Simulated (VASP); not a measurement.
Runs of VASP 6.6.1 on Re. The cell holds a slab with vacuum, 12 atoms: a = 2.760 Å, b = 4.457 Å, c = 24.748 Å, α = 90.00°, β = 90.00°, γ = 90.00°. The cell was built by a generator and needn't be a form met in nature.

```tsv
cell	vacuum (Å)	gap on the mesh (eV)	largest force (eV/Å)	work function (eV)
Pmma, 25.37 Å³/atom	12	none	1.66	4.82
Pmma, 29.47 Å³/atom	16	none	1.66	(a)
Pmma, 18.2 Å³/atom	5	none	1.50	-
Pmma, 21.27 Å³/atom	8	none	1.66	-
```

Alike in all rows: task work function; level PBEsol; potentials or basis VASP PAW PBE potentials, release 64 (Re); no spin polarisation; k mesh 12 × 8 × 1; cutoff (eV) 520; smearing methfessel-paxton 0.1 eV.

Question: Estimate the missing entries.

Answer: (a) 4.83.

Caveats: the PAW data sets were made with another functional, which shifts forces and pressure a little.

A k mesh can miss the band edges, and the runs leave out spin-orbit coupling on Re.

A gap of «none» marks a metal or a gap under the smearing width.

Timing: 4 timed runs behind this took 16 to 45 min of wall time each, on one MPI rank of Intel Xeon 6975P-C (Granite Rapids). Launch command: `mpirun -np 1 vasp_std > vasp.out`. The hosts were shared with other jobs.

A second look at the settings:

The output of one of the VASP runs behind these results (Re, PBEsol, 12×8×1 mesh) holds a warning:

```
The minimum charge density times volume of the cell along the axis
of the dipole correction is larger 1E-1, which could mean that your
workfunction is not accurate as there is no field free region in
your cell. Please consider either increasing the size of your cell
along the dipole correction (vacuum dimension) or perhaps
increasing the precision of your calculation.
```

The vacuum is too thin. The density hasn't died away where the dipole correction puts its step in the potential, so the correction isn't reliable.

The run was repeated with 8 Å more vacuum around the slab, and nothing else changed.

The warning no longer appears.

|  | first run | second run |
| --- | --- | --- |
| energy per atom, σ → 0 (eV) | -12.9294 | -12.9226 |
| largest force on an atom (eV/Å) | 1.502 | 1.660 |

With the change the largest force rises by 0.158 eV/Å and the energy per atom rises by 0.0068 eV. As far as this setting goes, the second run's values are the better ones. The other settings are as before, and weren't tested. A separate warning, that VASP found no points to average the vacuum level over, does appear in the second run's output, so the level should be checked against the potential. The second run is a new one, and none of those above.

Both runs used VASP 6.6.1, the later one in a build with local bug fixes that don't change this comparison. The second took 88 min on one core of an Intel Xeon Platinum 8375C, on a shared host.
